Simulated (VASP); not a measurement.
# GaN (R3m) in VASP: a series of runs

Runs on GaN. Level: r2SCAN. Tasks: dielectric tensor.

All numbers are computed with VASP 6.6.1; they aren't measurements. Logs are shortened: lines on timing, memory, paths and dates and some standing lists are left out, and cuts for length are marked.

## 1. The cell of the first run

Symmetry: R3m, No. 160, trigonal system. The conventional cell has a = 3.244 Å, b = 3.244 Å, c = 7.726 Å, α = 90.00°, β = 90.00°, γ = 120.00°. Ga (site symmetry 3m) has 4 N at 1.95 to 1.97 Å within 2.6 Å. N (site symmetry 3m) has 4 Ga at 1.95 to 1.97 Å within 2.6 Å.

## 2. Dielectric tensor, r2SCAN (epitaxial 111 strain +2.0%)

File INCAR:

```
ALGO = Normal
EDIFF = 1E-8
ENCUT = 520
ISIF = 2
ISMEAR = 0
LASPH = True
LCALCEPS = True
LCHARG = False
LMIXTAU = True
LREAL = False
LWAVE = False
METAGGA = R2SCAN
NELM = 60
PREC = Accurate
SIGMA = 0.01
```

File KPOINTS:

```
k-points
0
Gamma
  8 8 8
```

File POSCAR:

```
GaN
1.0
   -0.0424854305      2.2514461614      2.2514461614
    2.2514461614     -0.0424854305      2.2514461614
    2.2514461614      2.2514461614     -0.0424854305
Ga N
1 1
Direct
   -0.0012512220     -0.0012512220     -0.0012512220
    0.2512512220      0.2512512220      0.2512512220
```

Potentials or basis: VASP PAW PBE potentials, release 64 (Ga_d, N).

Run with:

```console
$ cat potpaw_PBE.64/Ga_d/POTCAR potpaw_PBE.64/N/POTCAR > POTCAR
$ mpirun -np 1 vasp_std > vasp.out
```

OUTCAR:

```text
EDIFF = 1E-8
   ENCUT = 520
   ISIF = 2
   ISMEAR = 0
   LASPH = True
   LREAL = False
   METAGGA = R2SCAN
   NELM = 60
   PREC = Accurate

 ion  position               nearest neighbor table
   1  0.999  0.999  0.999-   2 1.95   2 1.97   2 1.97   2 1.97
   2  0.251  0.251  0.251-   1 1.95   1 1.97   1 1.97   1 1.97

  LATTYP: Found a trigonal (rhomboedric) cell.
 ALAT       =     3.1843091318
 COS(alpha) =     0.4810440682

  Lattice vectors:

 A1 = (  -0.0424854305,   2.2514461614,   2.2514461614)
 A2 = (   2.2514461614,  -0.0424854305,   2.2514461614)
 A3 = (   2.2514461614,   2.2514461614,  -0.0424854305)

Analysis of symmetry for initial positions (statically):
=====================================================================
 Subroutine PRICEL returns:
 Original cell was already a primitive cell.

 Routine SETGRP: Setting up the symmetry group for a
 trigonal (rhombohedral) supercell.

 Subroutine GETGRP returns: Found  6 space group operations
 (whereof  6 operations were pure point group operations)
 out of a pool of 12 trial point group operations.

The static configuration has the point symmetry C_3v.

Analysis of symmetry for dynamics (positions and initial velocities):
=====================================================================
 Subroutine PRICEL returns:
 Original cell was already a primitive cell.

 Routine SETGRP: Setting up the symmetry group for a
 trigonal (rhombohedral) supercell.

 Subroutine GETGRP returns: Found  6 space group operations
 (whereof  6 operations were pure point group operations)
 out of a pool of 12 trial point group operations.

The dynamic configuration has the point symmetry C_3v.

 Subroutine INISYM returns: Found  6 space group operations
 (whereof  6 operations are pure point group operations),
 and found     1 'primitive' translations

----------------------------------------------------------------------------------------

                                     Primitive cell

  volume of cell :      23.4712

  direct lattice vectors                    reciprocal lattice vectors
    -0.042485430  2.251446161  2.251446161    -0.215890263  0.220042528  0.220042528
     2.251446161 -0.042485430  2.251446161     0.220042528 -0.215890263  0.220042528
     2.251446161  2.251446161 -0.042485430     0.220042528  0.220042528 -0.215890263

  length of vectors
[... 136 lines left out ...]
 Fermi energy:         4.8975755733

 k-point     1 :       0.0000    0.0000    0.0000
  band No.  band energies     occupation
      1     -11.7690      2.00000
      2      -9.0724      2.00000
      3      -9.0719      2.00000
      4      -9.0659      2.00000
      5      -8.7459      2.00000
      6      -8.7459      2.00000
      7       4.6939      2.00000
      8       4.6939      2.00000
      9       4.8569      2.00000
     10   10000.0000      0.00000
     11   10000.0000      0.00000
     12   10000.0000      0.00000
     13   10000.0000      0.00000
[... 354 lines left out ...]
  band No.  band energies     occupation
      1     -11.0525      2.00000
      2      -8.9848      2.00000
      3      -8.9806      2.00000
      4      -8.7616      2.00000
      5      -8.7455      2.00000
      6      -8.3905      2.00000
      7       0.0634      2.00000
      8       3.1473      2.00000
      9       4.1458      2.00000
     10   10000.0000      0.00000
     11   10000.0000      0.00000
     12   10000.0000      0.00000
     13   10000.0000      0.00000

 [... further k-points ...]

------------------------ aborting loop because EDIFF is reached ----------------------------------------

            Ionic dipole moment: p[ion]=(     5.53086     5.53086     5.53086 ) |e| Angst

 Total electronic dipole moment: p[elc]=(     0.03872     0.03872     0.04475 ) |e| Angst

 MACROSCOPIC STATIC DIELECTRIC TENSOR (including local field effects)
 ------------------------------------------------------
           5.572493    -0.072369    -0.072369
          -0.072369     5.572493    -0.072369
          -0.072369    -0.072369     5.572493
 ------------------------------------------------------

 PIEZOELECTRIC TENSOR (including local field effects) (e Angst)
          XX          YY          ZZ          XY          YZ          ZX
  --------------------------------------------------------------------------------
  x    -0.05253     0.03865     0.03865     0.01195    -1.48591     0.01194
  y     0.03865    -0.05253     0.03865     0.01194     0.01195    -1.48591
  z     0.03865     0.03865    -0.05253    -1.48591     0.01194     0.01195

 PIEZOELECTRIC TENSOR (including local field effects) (C/m^2)
          XX          YY          ZZ          XY          YZ          ZX
  --------------------------------------------------------------------------------
  x    -0.03586     0.02638     0.02638     0.00816    -1.01430     0.00815
  y     0.02638    -0.03586     0.02638     0.00815     0.00816    -1.01430
  z     0.02638     0.02638    -0.03586    -1.01430     0.00815     0.00816

 BORN EFFECTIVE CHARGES (including local field effects) (in |e|, cummulative output)
 ---------------------------------------------------------------------------------
 ion    1
    1     2.68433    -0.01918    -0.01918
    2    -0.01918     2.68433    -0.01918
    3    -0.01918    -0.01918     2.68433
 ion    2
    1    -2.68433     0.01918     0.01918
    2     0.01918    -2.68433     0.01918
    3     0.01918     0.01918    -2.68433

  FORCE on cell =-STRESS in cart. coord.  units (eV):
  Direction    XX          YY          ZZ          XY          YZ          ZX
  --------------------------------------------------------------------------------------
  -------------------------------------------------------------------------------------
  Total       -0.6959197     -0.6959197     -0.6959197      0.4204226      0.4204226      0.4204226
  in kB      -47.5044488    -47.5044488    -47.5044488     28.6986321     28.6986321     28.6986321
  external PRESSURE =     -47.5044488 kB  Pullay stress =       0.0000000 kB

 VOLUME and BASIS-vectors are now :
 -----------------------------------------------------------------------------
  energy-cutoff  :      520.00
  volume of cell :       23.47
      direct lattice vectors                 reciprocal lattice vectors
    -0.042485430  2.251446161  2.251446161    -0.215890263  0.220042528  0.220042528
     2.251446161 -0.042485430  2.251446161     0.220042528 -0.215890263  0.220042528
     2.251446161  2.251446161 -0.042485430     0.220042528  0.220042528 -0.215890263

 POSITION                                       TOTAL-FORCE (eV/Angst)
 -----------------------------------------------------------------------------------
      4.45483      4.45483      4.45483        -0.009420     -0.009420     -0.009420
      1.12068      1.12068      1.12068         0.009420      0.009420      0.009420
 -----------------------------------------------------------------------------------
    total drift:                               -0.003424     -0.003424     -0.003425

  FREE ENERGIE OF THE ION-ELECTRON SYSTEM (eV)
  ---------------------------------------------------
  free  energy   TOTEN  =       -21.8765867900 eV

  energy  without entropy=      -21.8765867900  energy(sigma->0) =      -21.87658679
```

OSZICAR:

```text
N       E                     dE             d eps       ncg     rms          rms(c)
DAV:   1     0.807606372638E+02    0.80761E+02   -0.99964E+03  1788   0.254E+03
DAV:   2    -0.190156220466E+02   -0.99776E+02   -0.94273E+02  1880   0.376E+02
DAV:   3    -0.266315969433E+02   -0.76160E+01   -0.75672E+01  1950   0.923E+01
[... 13 lines left out ...]
DMP:  12    -0.218765867126E+02   -0.47040E-07   -0.37096E-07  1950   0.445E-07   0.929E-07
DMP:  13    -0.218765867439E+02   -0.31303E-07   -0.25062E-07  1950   0.293E-07   0.642E-07
DMP:  14    -0.218765867657E+02   -0.21781E-07   -0.16318E-07  1950   0.175E-07   0.448E-07
DMP:  15    -0.218765867802E+02   -0.14551E-07   -0.10397E-07  1950   0.108E-07   0.292E-07
DMP:  16    -0.218765867900E+02   -0.97184E-08   -0.69990E-08  1950   0.736E-08   0.195E-07
   1 F= -.21876587E+02 E0= -.21876587E+02  d E =-.705550E-12
```

It took 12 min on 1 thread of Intel Xeon 6975P-C (Granite Rapids), shared host; peak memory 0.31 GiB.

What came out:

```yaml
Band_gap_on_the_k_mesh: 1.82 eV
Electronic_dielectric_tensor_diagonal: 5.57
Born_charges_mean_of_the_diagonal: Ga +2.68; N -2.68 e
```

Levels at points of the mesh, in eV from the valence-band top:
| k point | band 5 | band 6 | band 7 | band 8 | band 9 | band 10 | band 11 | band 12 | band 13 |
| --- | --- | --- | --- | --- | --- | --- | --- | --- | --- |
| (0.00, 0.00, 0.00) | -13.60 | -13.60 | -0.16 | -0.16 | 0.00 | 1.82 | 10.52 | 10.52 | 11.18 |
| (0.50, 0.00, 0.00) | -13.56 | -12.51 | -7.13 | -1.09 | -0.97 | 4.95 | 9.13 | 10.78 | 10.97 |
| (0.50, 0.50, 0.00) | -13.53 | -12.09 | -6.22 | -2.93 | -2.67 | 3.63 | 7.00 | 12.24 | 14.47 |
| (0.50, 0.50, 0.50) | -13.56 | -12.38 | -6.99 | -1.20 | -1.20 | 4.61 | 9.29 | 10.45 | 10.45 |

Electronic dielectric tensor:
```
 5.57 -0.07 -0.07
-0.07  5.57 -0.07
-0.07 -0.07  5.57
```

Born effective charge tensors (e):
atom 1, Ga
```
 2.68 -0.02 -0.02
-0.02  2.68 -0.02
-0.02 -0.02  2.68
```
atom 2, N
```
-2.68  0.02  0.02
 0.02 -2.68  0.02
 0.02  0.02 -2.68
```

Dipole moments of the cell (e·Å, modulo the quantum; the electronic one includes what the last applied field induces): ionic 5.531, 5.531, 5.531; electronic 0.039, 0.039, 0.045

Caveat: the cell differs from its parent crystal (epitaxial 111 strain +2.0%); the PAW data sets were made with another functional, which shifts forces and pressure a little.

## 3. Dielectric tensor, r2SCAN (epitaxial 111 strain +3.0%)

Edit INCAR of step 2 so:

```diff
@@ -12,3 +12,3 @@
 METAGGA = R2SCAN
-NELM = 60
+NELM = 100
 PREC = Accurate
```

KPOINTS is that of step 2.

File POSCAR:

```
GaN
1.0
   -0.0633654888      2.2530556285      2.2530556285
    2.2530556285     -0.0633654888      2.2530556285
    2.2530556285      2.2530556285     -0.0633654888
Ga N
1 1
Direct
   -0.0018114739     -0.0018114739     -0.0018114739
    0.2518114739      0.2518114739      0.2518114739
```

Potentials or basis: VASP PAW PBE potentials, release 64 (Ga_d, N).

Run with:

```console
$ cat potpaw_PBE.64/Ga_d/POTCAR potpaw_PBE.64/N/POTCAR > POTCAR
$ mpirun -np 1 vasp_std > vasp.out
```

OUTCAR:

```text
EDIFF = 1E-8
   ENCUT = 520
   ISIF = 2
   ISMEAR = 0
   LASPH = True
   LREAL = False
   METAGGA = R2SCAN
   NELM = 100
   PREC = Accurate

 ion  position               nearest neighbor table
   1  0.998  0.998  0.998-   2 1.95   2 1.99   2 1.99   2 1.99
   2  0.252  0.252  0.252-   1 1.95   1 1.99   1 1.99   1 1.99

  LATTYP: Found a trigonal (rhomboedric) cell.
 ALAT       =     3.1869318341
 COS(alpha) =     0.4716892081

  Lattice vectors:

 A1 = (  -0.0633654888,   2.2530556285,   2.2530556285)
 A2 = (   2.2530556285,  -0.0633654888,   2.2530556285)
 A3 = (   2.2530556285,   2.2530556285,  -0.0633654888)

Analysis of symmetry for initial positions (statically):
=====================================================================
 Subroutine PRICEL returns:
 Original cell was already a primitive cell.

 Routine SETGRP: Setting up the symmetry group for a
 trigonal (rhombohedral) supercell.

[... 578 lines left out ...]
  z     0.05723     0.05723    -0.07654    -1.51626     0.01858     0.01861

 PIEZOELECTRIC TENSOR (including local field effects) (C/m^2)
          XX          YY          ZZ          XY          YZ          ZX
  --------------------------------------------------------------------------------
  x    -0.05144     0.03847     0.03847     0.01251    -1.01906     0.01249
  y     0.03847    -0.05144     0.03847     0.01249     0.01251    -1.01906
  z     0.03847     0.03847    -0.05144    -1.01906     0.01249     0.01251

 BORN EFFECTIVE CHARGES (including local field effects) (in |e|, cummulative output)
 ---------------------------------------------------------------------------------
 ion    1
    1     2.69423    -0.02964    -0.02964
    2    -0.02964     2.69423    -0.02964
    3    -0.02964    -0.02964     2.69423
 ion    2
    1    -2.69423     0.02964     0.02964
    2     0.02964    -2.69423     0.02964
    3     0.02964     0.02964    -2.69423

  FORCE on cell =-STRESS in cart. coord.  units (eV):
  Direction    XX          YY          ZZ          XY          YZ          ZX
  --------------------------------------------------------------------------------------
  -------------------------------------------------------------------------------------
  Total       -1.0893475     -1.0893475     -1.0893475      0.6156232      0.6156232      0.6156232
  in kB      -73.2133906    -73.2133906    -73.2133906     41.3751018     41.3751018     41.3751018
  external PRESSURE =     -73.2133906 kB  Pullay stress =       0.0000000 kB

 VOLUME and BASIS-vectors are now :
 -----------------------------------------------------------------------------
  energy-cutoff  :      520.00
  volume of cell :       23.84
      direct lattice vectors                 reciprocal lattice vectors
    -0.063365489  2.253055628  2.253055628    -0.212771613  0.218928821  0.218928821
     2.253055628 -0.063365489  2.253055628     0.218928821 -0.212771613  0.218928821
     2.253055628  2.253055628 -0.063365489     0.218928821  0.218928821 -0.212771613

 POSITION                                       TOTAL-FORCE (eV/Angst)
 -----------------------------------------------------------------------------------
      4.43470      4.43470      4.43470        -0.010008     -0.010008     -0.010008
      1.11873      1.11873      1.11873         0.010008      0.010008      0.010008
 -----------------------------------------------------------------------------------
    total drift:                               -0.004264     -0.004264     -0.004264

  FREE ENERGIE OF THE ION-ELECTRON SYSTEM (eV)
  ---------------------------------------------------
  free  energy   TOTEN  =       -21.8490404362 eV

  energy  without entropy=      -21.8490404362  energy(sigma->0) =      -21.84904044
```

stdout:

```text
POSCAR found type information on POSCAR GaN
 POSCAR found :  2 types and       2 ions
 scaLAPACK will be used
 -----------------------------------------------------------------------------
[... 111 lines left out ...]
 p_tot=(  0.555E+01  0.555E+01  0.555E+01 )
dp_tot=( -0.147E-03  0.604E-02 -0.147E-03 )  diag[e(oo)]=(    ---    5.58449    ---   )
 p_tot=(  0.555E+01  0.555E+01  0.555E+01 )
dp_tot=( -0.148E-03  0.607E-02 -0.148E-03 )  diag[e(oo)]=(    ---    5.61132    ---   )
 p_tot=(  0.555E+01  0.555E+01  0.555E+01 )
dp_tot=( -0.148E-03  0.609E-02 -0.147E-03 )  diag[e(oo)]=(    ---    5.62626    ---   )
 p_tot=(  0.555E+01  0.555E+01  0.555E+01 )
dp_tot=( -0.147E-03  0.611E-02 -0.147E-03 )  diag[ [...]
```

It took 12 min on 1 thread of Intel Xeon 6975P-C (Granite Rapids), shared host; peak memory 0.32 GiB.

What came out:

| Property | Result |
| --- | --- |
| Band gap on the k mesh | 1.65 eV |
| Electronic dielectric tensor (diagonal) | 5.68 |
| Born charges (mean of the diagonal) | Ga +2.69; N -2.69 e |

Electronic dielectric tensor:
```
 5.68 -0.11 -0.11
-0.11  5.68 -0.11
-0.11 -0.11  5.68
```

Born effective charge tensors (e):
atom 1, Ga
```
 2.69 -0.03 -0.03
-0.03  2.69 -0.03
-0.03 -0.03  2.69
```
atom 2, N
```
-2.69  0.03  0.03
 0.03 -2.69  0.03
 0.03  0.03 -2.69
```

Dipole moments of the cell (e·Å, modulo the quantum; the electronic one includes what the last applied field induces): ionic 5.489, 5.489, 5.489; electronic 0.057, 0.057, 0.064

Caveat: the cell differs from its parent crystal (epitaxial 111 strain +3.0%); the PAW data sets were made with another functional, which shifts forces and pressure a little.

(Continued in part 2 of 2.)

A second look at the settings:

There is a warning in the output of one of the VASP runs behind these results (GaN, r2SCAN, 8×8×8 mesh):

```
One or more components of EFIELD_PEAD are too large for comfort. In
all probability, you are too near to the onset of Zener tunneling.
Possible SOLUTIONS:
) Choose a smaller electric field.
) Use a less dense grid of k-points.
```

The finite field is too strong for this gap and k mesh. Near the onset of Zener tunnelling the polarised state is no longer stable, and the response needn't be linear. A weaker field also needs a tight EDIFF, as the signal shrinks with it.

The run was repeated with this line in the INCAR, and nothing else changed:

```
EFIELD_PEAD = 0.002 0.002 0.002
```

The warning no longer appears.

|  | first run | second run |
| --- | --- | --- |
| electronic dielectric constant, mean of the diagonal | 5.68 | 5.61 |
| largest Born charge in size, mean of the diagonal (e) | 2.69 | 2.73 |

With the change the largest Born charge rises by 0.04 e and the dielectric constant falls by 0.07 (1.2 %). The weaker field's signal is nearer the noise of the electronic convergence, so the difference is a guide to the uncertainty rather than a correction.

Both runs used VASP 6.6.1, the later one in a build with local bug fixes that don't change this comparison. The second took 13 min on one core of an Intel Xeon Platinum 8259CL, on a shared host.
